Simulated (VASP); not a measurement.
# TiAl3 (Pm-3m) in VASP: notebook, part 2 of 2

VASP 6.6.1. The steps go on from the part before.

**3. Vibrations by perturbation theory, PBEsol**

This run uses another cell than the first one, of 14.47 Å³/atom.

Contents of INCAR:

```
SYSTEM = TiAl3
ALGO = Normal ; EDIFF = 1E-8
ENCUT = 520 ; GGA = PS
IBRION = 8 ; ISIF = 2
ISMEAR = -1 ; LASPH = .True.
LCHARG = .False. ; LREAL = .False.
LWAVE = .False. ; NELM = 80
NSW = 1 ; PREC = Accurate
SIGMA = 0.15
```

Contents of KPOINTS:

```
k-points
0
Gamma
  12 12 12
  0 0 0
```

Contents of POSCAR:

```
TiAl3
1.0
    3.8681797508      0.0000000000      0.0000000000
    0.0000000000      3.8681797508      0.0000000000
    0.0000000000      0.0000000000      3.8681797508
Ti Al
1 3
Direct
    0.0000000000      0.0000000000      0.0000000000
    0.5000000000      0.5000000000      0.0000000000
    0.5000000000      0.0000000000      0.5000000000
    0.0000000000      0.5000000000      0.5000000000
```

Potentials or basis: VASP PAW PBE potentials, release 64 (Ti_sv, Al).

Command:

```console
cat potpaw_PBE.64/Ti_sv/POTCAR potpaw_PBE.64/Al/POTCAR > POTCAR
mpirun -np 1 vasp_std > vasp.out
```

OUTCAR:

```text
SYSTEM = TiAl3
   EDIFF = 1E-8
   ENCUT = 520
   GGA = PS
   IBRION = 8
   ISIF = 2
   ISMEAR = -1
   LASPH = .True.
   LREAL = .False.
   NELM = 80
   NSW = 1
   PREC = Accurate

 ion  position               nearest neighbor table
   1  0.000  0.000  0.000-   2 2.74   3 2.74   4 2.74   3 2.74   4 2.74   2 2.74   4 2.74   4 2.74
                             2 2.74   3 2.74   3 2.74   2 2.74
   2  0.500  0.500  0.000-   1 2.74   3 2.74   4 2.74   3 2.74   4 2.74   1 2.74   3 2.74   3 2.74
                             1 2.74   4 2.74   4 2.74   1 2.74
   3  0.500  0.000  0.500-   1 2.74   2 2.74   4 2.74   1 2.74   2 2.74   2 2.74   4 2.74   2 2.74
                             1 2.74   4 2.74   1 2.74   4 2.74
   4  0.000  0.500  0.500-   1 2.74   2 2.74   3 2.74   1 2.74   2 2.74   1 2.74   3 2.74   1 2.74
                             2 2.74   3 2.74   2 2.74   3 2.74

  LATTYP: Found a simple cubic cell.
 ALAT       =     3.8681797508

  Lattice vectors:

 A1 = (   3.8681797508,   0.0000000000,   0.0000000000)
 A2 = (   0.0000000000,   3.8681797508,   0.0000000000)
 A3 = (   0.0000000000,   0.0000000000,   3.8681797508)

Analysis of symmetry for initial positions (statically):
=====================================================================
 Subroutine PRICEL returns:
 Original cell was already a primitive cell.

 Routine SETGRP: Setting up the symmetry group for a
 simple cubic supercell.

 Subroutine GETGRP returns: Found 48 space group operations
 (whereof 48 operations were pure point group operations)
 out of a pool of 48 trial point group operations.

The static configuration has the point symmetry O_h .
[... 642 lines left out ...]

 INTERNAL STRAIN TENSOR  FOR ION    2  DIRECTION 3   (eV/Angst):
 -----------------------------------------------------------------------------
    -0.01165  0.00000 -0.00000
     0.00000 -0.01165  0.00000
    -0.00000  0.00000  0.01878

 INTERNAL STRAIN TENSOR FOR ION    4 for displacements in x,y,z  (eV/Angst):
          X           Y           Z          XY          YZ          ZX
  --------------------------------------------------------------------------------
  x     0.00000     0.00000     0.00000     0.00000     0.00000     0.00000
  y     0.00000     0.00000     0.00000     0.00000     0.00000     0.00000
  z     0.00000     0.00000     0.00000     0.00000     0.00000     0.00000

 SECOND DERIVATIVES (NOT SYMMETRIZED)
 ------------------------------------
               1X          1Y          1Z          2X          2Y          2Z          3X          3Y          3Z          4X          4Y          4Z
  1X   -11.297351    0.000000    0.000000    5.097984    0.000000   -0.000000    5.097984    0.000000    0.000000    1.101383    0.000000    0.000000
  1Y     0.000000  -11.297351    0.000000    0.000000    5.097984   -0.000000   -0.000000    1.101383    0.000000    0.000000    5.097984   -0.000000
  1Z     0.000000    0.000000  -11.297351    0.000000    0.000000    1.101383   -0.000000   -0.000000    5.097984   -0.000000   -0.000000    5.097984
  2X     5.097733    0.000000    0.000000   -9.063996    0.000000    0.000000    0.326179    0.000000    0.000000    3.640083    0.000000    0.000000
  2Y     0.000000    5.097733    0.000000    0.000000   -9.063996    0.000000    0.000000    3.640083    0.000000    0.000000    0.326179    0.000000
  2Z    -0.000000   -0.000000    1.100504    0.000000    0.000000   -8.378559    0.000000    0.000000    3.639027    0.000000   -0.000000    3.639027
  3X     5.097733    0.000000    0.000000    0.326179    0.000000    0.000000   -9.063996    0.000000    0.000000    3.640083    0.000000    0.000000
  3Y    -0.000000    1.100504   -0.000000    0.000000    3.639027    0.000000    0.000000   -8.378559   -0.000000    0.000000    3.639027   -0.000000
  3Z     0.000000    0.000000    5.097733    0.000000    0.000000    3.640083    0.000000    0.000000   -9.063996    0.000000    0.000000    0.326179
  4X     1.100504   -0.000000   -0.000000    3.639027    0.000000    0.000000    3.639027    0.000000   -0.000000   -8.378559   -0.000000    0.000000
  4Y     0.000000    5.097733    0.000000    0.000000    0.326179    0.000000    0.000000    3.640083    0.000000    0.000000   -9.063996    0.000000
  4Z     0.000000    0.000000    5.097733    0.000000    0.000000    3.640083    0.000000    0.000000    0.326179    0.000000    0.000000   -9.063996

 Eigenvectors and eigenvalues of the dynamical matrix
 ----------------------------------------------------

   1 f  =   11.744133 THz    73.790566 2PiTHz  391.742119 cm-1    48.569811 meV
             X         Y         Z           dx          dy          dz
      0.000000  0.000000  0.000000     0.000038    0.000028    0.411144
      1.934090  1.934090  0.000000    -0.000049   -0.000037    0.515479
      1.934090  0.000000  1.934090    -0.000049    0.000036   -0.531621
      0.000000  1.934090  1.934090     0.000048   -0.000037   -0.531621
[... 71 lines left out ...]
  12 f/i=    0.000740 THz     0.004650 2PiTHz    0.024688 cm-1     0.003061 meV
             X         Y         Z           dx          dy          dz
      0.000000  0.000000  0.000000     0.532948   -0.295955   -0.001519
      1.934090  1.934090  0.000000     0.400088   -0.222176   -0.001140
      1.934090  0.000000  1.934090     0.400088   -0.222214   -0.001140
      0.000000  1.934090  1.934090     0.400158   -0.222176   -0.001140

--------------------------------------------------------------------------------------------------------

 ELASTIC MODULI CONTR FROM IONIC RELAXATION (kBar)
 Direction    XX          YY          ZZ          XY          YZ          ZX
 --------------------------------------------------------------------------------
 XX           0.0000      0.0000      0.0000      0.0000      0.0000      0.0000
 YY           0.0000      0.0000      0.0000      0.0000      0.0000      0.0000
 ZZ           0.0000      0.0000      0.0000      0.0000      0.0000      0.0000
 XY           0.0000      0.0000      0.0000      0.0000      0.0000      0.0000
 YZ           0.0000      0.0000      0.0000      0.0000      0.0000      0.0000
 ZX           0.0000      0.0000      0.0000      0.0000      0.0000      0.0000
 --------------------------------------------------------------------------------
```

Run time: 8.1 min. Hardware: 1 thread of Intel Xeon 6975P-C (Granite Rapids), shared host; peak memory 0.66 GiB.

Results:

| Property | Result |
| --- | --- |
| Highest phonon frequency at Γ | 392 cm⁻¹ |

Phonon frequencies in cm⁻¹ (negative: imaginary):
| q point | frequencies |
| --- | --- |
| (0.000, 0.000, 0.000) | 0 0 0 288 288 288 308 308 308 392 392 392 |

Caveat: the cell stands under pressure or tension, which shifts response properties; the PAW data sets were made with another functional, which shifts forces and pressure a little.

Refining the calculation:

There is a warning in the output of one of the VASP runs behind these results (TiAl3, PBEsol, 12×12×12 mesh):

```
Your highest band is occupied at some k-points! Unless you are
performing a calculation for an insulator or semiconductor, without
unoccupied bands, you have included TOO FEW BANDS!! Please increase
the parameter NBANDS in file INCAR to ensure that the highest band
is unoccupied at all k-points. It is always recommended to include
a few unoccupied bands to accelerate the convergence of
molecular-dynamics runs (even for insulators or semiconductors),
since the presence of unoccupied bands improves wavefunction
prediction and helps to suppress 'band-crossings'.
```

With 14 bands the highest one wasn't always empty. A run without an empty band can't tell whether further states should be occupied, and if they should, its results are off.

So the calculation was run again with this line in the INCAR, all else as before:

```
NBANDS = 20
```

The warning no longer appears.

|  | first run | second run |
| --- | --- | --- |
| lowest mode of the calculated cell (cm⁻¹) | 0 | 0 |
| highest mode of the calculated cell (cm⁻¹) | 392 | 392 |

Here the values hardly move, which could only be known by checking.

Both runs used VASP 6.6.1, the later one in a build with local bug fixes. The second took 8.6 min on one core of an Intel Xeon 6975P-C, on a shared host.
